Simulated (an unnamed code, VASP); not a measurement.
# ZnCu2SnS4: VASP beside the unnamed code, part 2 of 2

Wanted: the spread between two codes on one cell, functional and k mesh. The cell is taken from a series of runs on this material, whose earlier steps may have relaxed, scaled, displaced or heated it; both programs get it as it stands.

VASP 6.6.1 and the unnamed code.

So far: The structure; VASP: G0W0 gap, PBE.

In doubt: one-shot GW on d or f shells is unsure, so the values of those runs are not to be relied on.

**3. The unnamed code: G0W0 gap, PBE**

Level of this step: the unnamed code beside VASP: G0W0 on Kohn-Sham DFT, plane waves, PBE (unnamed code).

The unnamed code runs on its PAW soft_1 files.

The same cell, functional and mesh now go to the unnamed code, which takes its cutoff from its data sets.

Contents of input.yaml:

```yaml
crystal:
  lattice:
    - [-2.7171, 2.7171, 5.4248]
    - [2.7171, -2.7171, 5.4248]
    - [2.7171, 2.7171, -5.4248]
  atoms:
    - { symbol: Zn, position: [0.25, 0.75, 0.5] }
    - { symbol: Cu, position: [0.0, 0.0, 0.0] }
    - { symbol: Cu, position: [0.75, 0.25, 0.5] }
    - { symbol: Sn, position: [0.5, 0.5, 0.0] }
    - { symbol: S, position: [0.37161, 0.88441, 0.9996] }
    - { symbol: S, position: [0.11559, 0.11519, 0.4872] }
    - { symbol: S, position: [0.88481, 0.37201, 0.0004] }
    - { symbol: S, position: [0.62799, 0.62839, 0.5128] }
kpoints:
  mp_grid: { grid: [4, 4, 4] }
hamiltonian:
  xc: pbe
  pseudopotentials: { kind: paw, paw: { folder: soft_1 } }
scf:
  occupations: { method: fixed }
gw:
  n_empty_bands: 156
  ecut_chi: 57
  qp_bands: [v2, c2]
  qp_kpoints: band_edges
  screening: { model: contour_deformation }
```

Started as:

```sh
$ dft run input.yaml --threads 3 --pin off --max-ram 92160MiB --backend cuda --events-out ev --progress --plain --runs-dir out --devices 1 --max-vram 13GiB
```

Numbers of over 12 decimals in the logs are rounded to 6 here.

Output:

```text
GPUs: using 1 of 1 available (devices: 1).
Engine: dft, x86_64-unknown-linux-gnu
Pseudopotentials: kind: paw
Pseudopotential: Zn, paw, valence charge 12, recommended cutoff 420 eV (normal), soft_1/Zn.paw
Pseudopotential: Cu, paw, valence charge 19, recommended cutoff 420 eV (normal), soft_1/Cu.paw
Pseudopotential: Sn, paw, valence charge 14, recommended cutoff 420 eV (normal), soft_1/Sn.paw
Pseudopotential: S, paw, valence charge 6, recommended cutoff 420 eV (normal), soft_1/S.paw
Functional definition: PBE
  parameter kappa = 0.804
  parameter beta = 0.066725
  exchange = pbe_x(kappa = kappa, mu = beta*pi^2/3)
  correlation = pbe_c(beta = beta)
device memory: the entry about to start is reckoned to put 3.7 GiB on a device that reports 39.8 GiB free (of which the cap on the GPU budget leaves the run 13.0 GiB)
GPU FFT provider: cuFFT
GPU libraries: cuBLAS 13.8.2, cuFFT 12.4.0, cuSOLVER 12.3.4
Crystal: 8 atoms, lattice volume = 160.197 Å³
Basis set: ecut = 420 eV, 3083 PW (Γ)
Bands: 53, of which v1, the nominal top of the filled ones, is band 44 counted from 1 (43 counted from 0)
Symmetry: 4 space group operations
Space group: I-4 (ITA 82), of the structure as read, at distance tolerance 5.4e-5 Å
k-points: 14 of 64 (time reversal used)
Non-local potential: Zn, projectors of the file, l = 0: 2, l = 1: 2, l = 2: 3, l = 3: 1
Non-local potential: Cu, projectors of the file, l = 0: 3, l = 1: 2, l = 2: 3, l = 3: 1
Non-local potential: Sn, projectors of the file, l = 0: 2, l = 1: 2, l = 2: 2, l = 3: 1
Non-local potential: S, projectors of the file, l = 0: 2, l = 1: 2, l = 2: 1
PAW form: soft (Blöchl's): semilocal exchange-correlation on the pseudo side does not see the compensation charge
PAW one-centre angular grid: Zn, 590 points (default); XC on 64 Gauss nodes
PAW one-centre angular grid: Cu, 590 points (default); XC on 64 Gauss nodes
PAW one-centre angular grid: Sn, 590 points (default); XC on 64 Gauss nodes
PAW one-centre angular grid: S, 110 points (default); XC on 64 Gauss nodes
Initial density: superposition of atomic densities (chi_scale 0.1, normalization cell, long waves kept (reshape's long-wave potential 0.01 eV rms))
Initial wavefunctions: pseudopotential atomic-orbital guess
GPU buffer pool allocated for 91125 grid points (all kernels)
GPU transforms: local potential and band sums: pruned to the plane-wave sphere, on 45×45×45
Functional: x = pbe(κ = 0.804, μ = 0.219515), c = pbe(β = 0.066725)
SCF iter   1: F=—  HF=-26205.933863 eV  |F-HF|=—  |Δ(HF+E_count)|=         —  Δρ=3.78e-2  dr2=1.95e0  ethr=3.10e-3  ⟨swp⟩=5.0  Hψ=2906  notcnv=0  defer=60
preconditioner: auto → Resta (q_TF=auto, 2.469 Å⁻¹)  ε∞=5.7  [insulator: Δε(μ)=0.374 eV  Ē_g=11.484 eV  n_scr=36 (ndim 8)  ℏωp=24.9 eV  f_vac=0.000  ε∞_Penn≈5.7]
SCF iter   2: F=—  HF=-26205.628375 eV  |F-HF|=—  |Δ(HF+E_count)|=   3.05e-1  Δρ=1.75e-2  dr2=5.07e-1  ethr=2.21e-3  ⟨swp⟩=2.1  Hψ=1253  notcnv=0  defer=93
SCF iter   3: F=—  HF=-26205.722152 eV  |F-HF|=—  |Δ(HF+E_count)|=   9.38e-2  Δρ=3.11e-2  dr2=9.27e-1  ethr=5.76e-4  ⟨swp⟩=3.1  Hψ=1796  notcnv=0  defer=97
SCF iter   4: F=—  HF=-26205.569491 eV  |F-HF|=—  |Δ(HF+E_count)|=   1.53e-1  Δρ=1.02e-2  dr2=1.11e-1  ethr=5.76e-4  ⟨swp⟩=2.0  Hψ=1502  notcnv=0  defer=94
SCF iter   5: F=—  HF=-26205.549244 eV  |F-HF|=—  |Δ(HF+E_count)|=   2.02e-2  Δρ=2.87e-3  dr2=9.97e-3  ethr=1.26e-4  ⟨swp⟩=2.0  Hψ=1247  notcnv=0  defer=97
SCF iter   6: F=—  HF=-26205.552604 eV  |F-HF|=—  |Δ(HF+E_count)|=   3.36e-3  Δρ=1.34e-3  dr2=3.07e-3  ethr=1.13e-5  ⟨swp⟩=2.0  Hψ=1090  notcnv=0  defer=97
SCF iter   7: F=—  HF=-26205.555249 eV  |F-HF|=—  |Δ(HF+E_count)|=   2.64e-3  Δρ=2.21e-3  dr2=5.07e-3  ethr=3.49e-6  ⟨swp⟩=2.0  Hψ=1314  notcnv=0  defer=97
SCF iter   8: F=—  HF=-26205.554362 eV  |F-HF|=—  |Δ(HF+E_count)|=   8.87e-4  Δρ=3.08e-4  dr2=1.48e-4  ethr=3.49e-6  ⟨swp⟩=2.0  Hψ=1272  notcnv=0  defer=97
SCF iter   9: F=—  HF=-26205.554517 eV  |F-HF|=—  |Δ(HF+E_count)|=   1.55e-4  Δρ=2.42e-4  dr2=6.57e-5  ethr=1.68e-7  ⟨swp⟩=2.0  Hψ=1150  notcnv=0  defer=95
SCF iter  10: F=—  HF=-26205.554521 eV  |F-HF|=—  |Δ(HF+E_count)|=   4.38e-6  Δρ=5.32e-5  dr2=3.68e-6  ethr=7.47e-8  ⟨swp⟩=2.2  Hψ=1042  notcnv=0  defer=46
SCF iter  11: F=—  HF=-26205.554522 eV  |F-HF|=—  |Δ(HF+E_count)|=   4.75e-7  Δρ=1.61e-5  dr2=2.07e-7  ethr=4.18e-9  ⟨swp⟩=2.1  Hψ=1040  notcnv=0  defer=47
SCF iter  12: F=-26205.554522 eV  HF=-26205.554522 eV  |F-HF|=2.32e-9  |Δ(HF+E_count)|=   8.15e-8  Δρ=3.35e-6  dr2=1.50e-8  ethr=1.14e-10  ⟨swp⟩=13.3  Hψ=2985  notcnv=0
SCF 1 converged in 12 iterations: F = -26205.554522 eV  dr2 = 1.50e-8
  greatest PAW one-centre occupation: 1.000 electrons in one spin orbital (limit 2), on the Cu atom at site 2 (counted from 0), in its partial waves of l = 0
device memory: the entry about to start is reckoned to put 4.7 GiB (of the 4.8 GiB reckoned in all, the device holds 0.1 GiB already) on a device that reports 41.5 GiB free (of which the cap on the GPU budget leaves the run 13.0 GiB)
NSCF: frozen V_eff on 14 k-points
[...]
E sigma→0 (E₀):  -26205.554522 eV
Fermi energy:    8.018867 eV
--- Per-component energies (eV) ---
  E_band       = -1103.020365
  E_kinetic    = 1260.231076
  E_local      = -16262.345508  (includes V_loc(G=0)·N_el)
  E_nonlocal   = 2897.643196
  E_hartree    = 6960.334239
  E_xc         = -695.336622
  E_vxc        = -636.971750  (∫ρ·V_xc dr)
  E_paw        = -12341.626328  (= ΣΔE_a)
  E_vpaw       = -2282.251788  (= ΣTr[D̂ρ^β])
  E_aug_tail   = 0.002041  (compensation charges beyond the density's cutoff)
  E_ewald      = -8024.456617
  E_smearing   = -0.000000  (= −TS)
  E_closure    = -0.000000  (closes the sum)
  Σ components = -26205.554522   (vs F -26205.554522, Δ=0.00e0)
--- Band table (eV; the first three rows and the last of 14) ---
  k-point 0: bands = [... 40 lower, 6.6643, 7.9371, 7.9371, 8.0189, 8.3059, 10.0455, 10.9129, 11.8047, ... 5 higher]
  k-point 1: bands = [... 40 lower, 6.8603, 7.0239, 7.4883, 7.8087, 9.3502, 10.9682, 11.3096, 11.6024, ... 5 higher]
  k-point 2: bands = [... 40 lower, 7.2602, 7.3730, 7.5470, 7.6172, 8.8418, 10.3294, 11.1832, 12.1764, ... 5 higher]
  k-point 13: bands = [... 40 lower, 6.9155, 7.0096, 7.2073, 7.2073, 9.5204, 10.0822, 10.0822, 10.4677, ... 5 higher]
--- G₀W₀: contour deformation, 8 samples at zero and on the imaginary axis and 2 off it, 64 q-points, 156 empty bands' worth ---
  eigenvalues of the whole cell's RPA ε∞ on this k-mesh (on a slab, of 1 + 4πα/V) = 28.7449, 28.7449, 48.5413; static W/v taken at q = 0 is 0.029421
  bands read: the sum over 200 bands ends inside a degenerate multiplet in 1 slot, whose members it reads at an even weight; the widest, k=0: bands 200 to 201 (counted from 1) at 1/2 each
  gw.qp_kpoints: band_edges: 10 of 14 stored k-points solved, in 1 pass; an edge of the gap read off the rows below is read off those points alone
    valence top: of the k-points left out ik 8 came nearest to being solved in a further pass, in band 44 (counted from 1, as in the quasiparticle table): it holds the edge there only if its correction is more favourable than any solved in that band by at least 0.514 eV; those differ by 0.067 eV
    conduction bottom: of the k-points left out ik 8 came nearest to being solved in a further pass, in band 45 (counted from 1, as in the quasiparticle table): it holds the edge there only if its correction is more favourable than any solved in that band by at least 0.775 eV; those differ by 0.494 eV
  `?` marks the rows in doubt; gw_qp.tsv's column doubts and the gw_qp event give each row's grounds
    ik  band        ε_KS         Σx   Σc(E_QP)       V_xc       Z   E_QP_lin       E_QP  E_QP is
     0    43      7.9371   -33.4629     5.0806   -28.0656  0.6465     7.5970     7.6203  root
     0    44      8.0189   -34.2738     5.2782   -28.6684  0.6441     7.6663     7.6917  root
     0    45      8.3059   -12.1031    -3.0646   -15.5702  0.7067     8.7570     8.7084  root
     0    46     10.0455   -10.7836    -3.1670   -14.1088  0.7093    10.2081    10.2037  root
     1    43      7.4883   -36.1347     6.2161   -29.5305  0.6220     7.0574     7.1001  root ?
     1    44      7.8087   -33.8351     5.3347   -28.1622  0.6418     7.4425     7.4705  root
     1    45      9.3502   -13.4787    -3.1696   -17.1157  0.6907     9.9001     9.8176  root ?
     1    46     10.9682   -10.0345    -3.6470   -13.9770  0.7026    11.2848    11.2638  root ?
     2    43      7.5470   -35.5772     6.0565   -29.1383  0.6288     7.1243     7.1646  root
     2    44      7.6172   -34.9520     5.8644   -28.7112  0.6324     7.2023     7.2407  root
     2    45      8.8418   -13.1502    -3.1161   -16.7262  0.6989     9.3787     9.3017  root ?
     2    46     10.3294    -9.2337    -3.9704   -13.6478  0.7106    10.8425    10.7731  root ?
     3    43      7.5206   -34.5140     5.6657   -28.4950  0.6316     7.1353     7.1673  root
     3    44      7.8140   -34.5108     5.5061   -28.6589  0.6384     7.4383     7.4682  root
     3    45      9.3373   -14.0332    -2.9537   -17.4313  0.6902     9.8499     9.7817  root ?
     3    46     10.9055   -10.0309    -3.5646   -13.8374  0.7005    11.1607    11.1473  root
     6    43      7.0410   -38.5930     6.9791   -31.2178  0.6014     6.5988     6.6449  root ?
     6    44      7.5467   -35.5511     6.0207   -29.1549  0.6262     7.1329     7.1713  root
     6    45      9.7709   -13.0185    -3.2788   -17.1843  0.6824    10.4260    10.6577  root ?
     6    46     11.1974    -8.7763    -3.9562   -13.0841  0.7068    11.5812    11.5490  root
     7    43      7.6327   -34.9656     5.7460   -28.8602  0.6333     7.2398     7.2733  root
     7    44      7.6484   -34.9663     5.7555   -28.8493  0.6332     7.2529     7.2870  root
     7    45      9.2135   -12.7091    -3.3125   -16.4913  0.6963     9.7669     9.6832  root ?
     7    46     10.7428    -9.8704    -3.7952   -14.0345  0.7014    11.1486    11.1118  root
     9    43      7.5972   -33.9845     5.4872   -28.1498  0.6357     7.2191     7.2496  root
     9    44      7.5972   -33.9845     5.4872   -28.1498  0.6357     7.2191     7.2496  root
     9    45      9.2764   -16.0717    -2.4227   -18.8869  0.6871     9.7129     9.6689  root
     9    46     10.2320    -9.4558    -3.4690   -13.1492  0.7093    10.4675    10.4564  root
    10    43      7.1163   -37.1279     6.6289   -30.1090  0.6083     6.6825     6.7263  root ?
    10    44      7.6360   -34.7067     5.6797   -28.6684  0.6340     7.2441     7.2774  root
    10    45      9.5693   -14.4702    -2.8254   -18.1192  0.6850    10.1336    10.3929  root ?
    10    46     10.4809    -9.6611    -3.4919   -13.3814  0.7068    10.7209    10.7092  root
    11    43      7.3167   -36.5233     6.3260   -29.8146  0.6190     6.8933     6.9340  root
    11    44      7.5286   -36.0398     6.1947   -29.4581  0.6245     7.0996     7.1416  root ?
    11    45      9.7461   -13.1422    -3.2335   -17.2579  0.6834    10.3933    10.6283  root ?
    11    46     10.8043    -7.7725    -3.8770   -11.9513  0.7066    11.1274    11.1061  root
    13    43      7.2073   -37.1599     6.6195   -30.1460  0.6118     6.7679     6.8129  root ?
    13    44      7.2073   -37.1599     6.6195   -30.1460  0.6118     6.7679     6.8129  root ?
    13    45      9.5204   -16.6078    -2.6869   -19.7136  0.6822     9.9953     9.9394  root ?
    13    46     10.0822   -11.2863    -3.0792   -14.5191  0.7083    10.2399    10.2359  root
[key lines of the parts left out:]
SCF converged after 12 iterations
Free energy (F): -26205.554522 eV
```

It took 40 s on 1 × NVIDIA H100 80GB HBM3 (shared by up to 6 runs) with 3 threads of AMD EPYC 7R13 (Zen 3), shared host; peak memory 1.4 GiB.

**4. Side by side**

Known differences besides the potentials themselves: fixed occupations in the unnamed code, narrow Gaussian smearing in VASP; the data sets hold 88 valence electrons in the unnamed code (on its PAW soft_1 files) and 96 in VASP; the cutoff is 420 eV in the unnamed code and 500 eV in VASP; the unnamed code integrates over frequency by contour deformation, VASP on a grid of NOMEGA points; the unnamed code's G0W0 levels solve the quasiparticle equation, VASP's are linearised. Total energies have different zeros and are not compared.

Compared:

```
                   quantity  unnamed  VASP  difference
  G0W0 gap on the mesh (eV)    1.02  1.82       -0.80
Kohn-Sham gap under it (eV)    0.29  0.29        0.00
```

VASP's log warns that its frequency grid doesn't suit quasiparticle energies on this mesh.

**5. Summary of results**

```yaml
difference_in_g0w0_gap_on_the_mesh_g0w0_gap_pbe: -0.80 eV
```

In words: The difference in G0W0 gap on the mesh is -0.80 eV (G0W0 gap, PBE). The data sets hold unlike numbers of valence electrons (88 in the unnamed code and 96 in VASP), so part of the differences comes from the potentials. Part of the difference in the G0W0 gap can come from VASP's linearised levels. Such differences can come from data sets, numerical settings and the points named under the comparisons, not from the functional's error against experiment.

**Going back to the frequency grid**

The run discussed here is from an earlier part, so its input isn't shown above.

One thing was left open. The log of VASP's G0W0 run says:

```text
 -----------------------------------------------------------------------------
|                                                                             |
|           W    W    AA    RRRRR   N    N  II  N    N   GGGG   !!!           |
|           W    W   A  A   R    R  NN   N  II  NN   N  G    G  !!!           |
|           W    W  A    A  R    R  N N  N  II  N N  N  G       !!!           |
|           W WW W  AAAAAA  RRRRR   N  N N  II  N  N N  G  GGG   !            |
|           WW  WW  A    A  R   R   N   NN  II  N   NN  G    G                |
|           W    W  A    A  R    R  N    N  II  N    N   GGGG   !!!           |
|                                                                             |
|     Automatic setting of frequency mesh for GW failed. Frequency mesh       |
|     properly not suitable for determining QP energies. Consider             |
|     increasing number of kpoints.                                           |
|                                                                             |
 -----------------------------------------------------------------------------
```

With NOMEGA = 64 and the range left to VASP, the grid reaches 194 eV, and near 10 eV its points lie 1.24 eV apart. Its first step, 1.31 eV, is too large beside a starting gap of 0.29 eV. The warning suggests more k points, but the grid itself can be refined on the same mesh. Unless CSHIFT is set, fewer frequencies also mean a wider broadening of the response, and a wide broadening shifts the quasiparticle levels.

The rerun takes more frequencies, sets the end of the grid's dense part (OMEGAMAX), and fixes CSHIFT so that grid and broadening can be tested one at a time. After a fresh ground state and empty bands, the GW step runs with these changes:

```diff
-NOMEGA = 64
+NOMEGA = 384
+MAXMEM = 1400
+OMEGAMAX = 30
+CSHIFT = 0.2
```

MAXMEM only caps each rank's memory. Started by `mpirun -np 26 vasp_std`, it gives these band edges in OUTCAR:

```text
 k-point   1 :       0.0000    0.0000    0.0000
  band No.  KS-energies  QP-energies   sigma(KS)   V_xc(KS)     V^pw_x(r,r')   Z            occupation Imag(sigma)
    ...
     48       4.7674       4.3401     -24.0431     -23.4039     -28.9775       0.6684       2.0000       0.0876
     49       5.0530       5.5374     -12.0819     -12.7378      -9.2711       0.7386       0.0000      -0.0595
```

One finer run alone wouldn't show convergence, so it is part of a series:

| run | NOMEGA | OMEGAMAX (eV) | CSHIFT (eV) | spacing near 10 eV (eV) | grid warning | gap (eV) |
| --- | --- | --- | --- | --- | --- | --- |
| first run | 64 | default | default | 1.24 | yes | 1.817 |
| the same again | 64 | default | default | 1.24 | yes | 1.817 |
| test | 192 | 30 | 0.4 | 0.12 | yes | 1.296 |
| test | 192 | 30 | 0.2 | 0.12 | yes | 1.200 |
| rerun | 384 | 30 | 0.2 | 0.11 | no | 1.197 |
| test | 384 | 30 | 0.1 | 0.11 | no | 1.137 |

Doubling the grid from 192 to 384 points moves the gap by 3 meV, and the warning is gone. By the logs the larger grid is hardly any finer near 10 eV, so it doesn't test the spacing there. Halving the broadening from 0.4 to 0.2 eV moves it by 96 meV, and halving it again by 61 meV. So the frequency integration is still uncertain by about 0.13 eV. Differences are taken before rounding. The first run was on 16 MPI ranks of Intel Xeon Platinum 8259CL at 2.50GHz (Skylake/Cascade Lake), shared host. The new runs used another build of VASP 6.6.1, on 26 MPI ranks of AMD EPYC (Zen 3) in a virtual machine, shared host.

The quasiparticle gap on this mesh is 1.20 eV, not 1.82 eV: the first grid put it 0.62 eV (52 %) too high. The GW correction to the starting gap is +0.91 eV in place of +1.53 eV. Anything else that rests on VASP's first quasiparticle levels still carries the first grid's error. The reruns keep the bands, response cutoff and k mesh of the first, so they say nothing about convergence in those.

Beside the unnamed code, whose run is unchanged:

| quantity (eV) | unnamed code | VASP, first | VASP, rerun | difference, first | difference, rerun |
| --- | --- | --- | --- | --- | --- |
| G0W0 gap | 1.02 | 1.82 | 1.20 | -0.80 | -0.18 |

The two programs' G0W0 gaps were 0.80 eV apart, and now are 0.18 eV apart. Most of the first difference came from VASP's frequency grid.

[Lines on the potential files, build, host, timing and source positions are cut from VASP's logs without a mark.]

[Logs are printed without paths, hosts, clocks, repeated set-up lines and the standing remarks that a program may print on its own settings, such as how far it seeks lower states.]

[Hosts, paths, dates, database ids (printed as entryN), source tags and the programs' standing remarks are cut or masked in the printed files.]
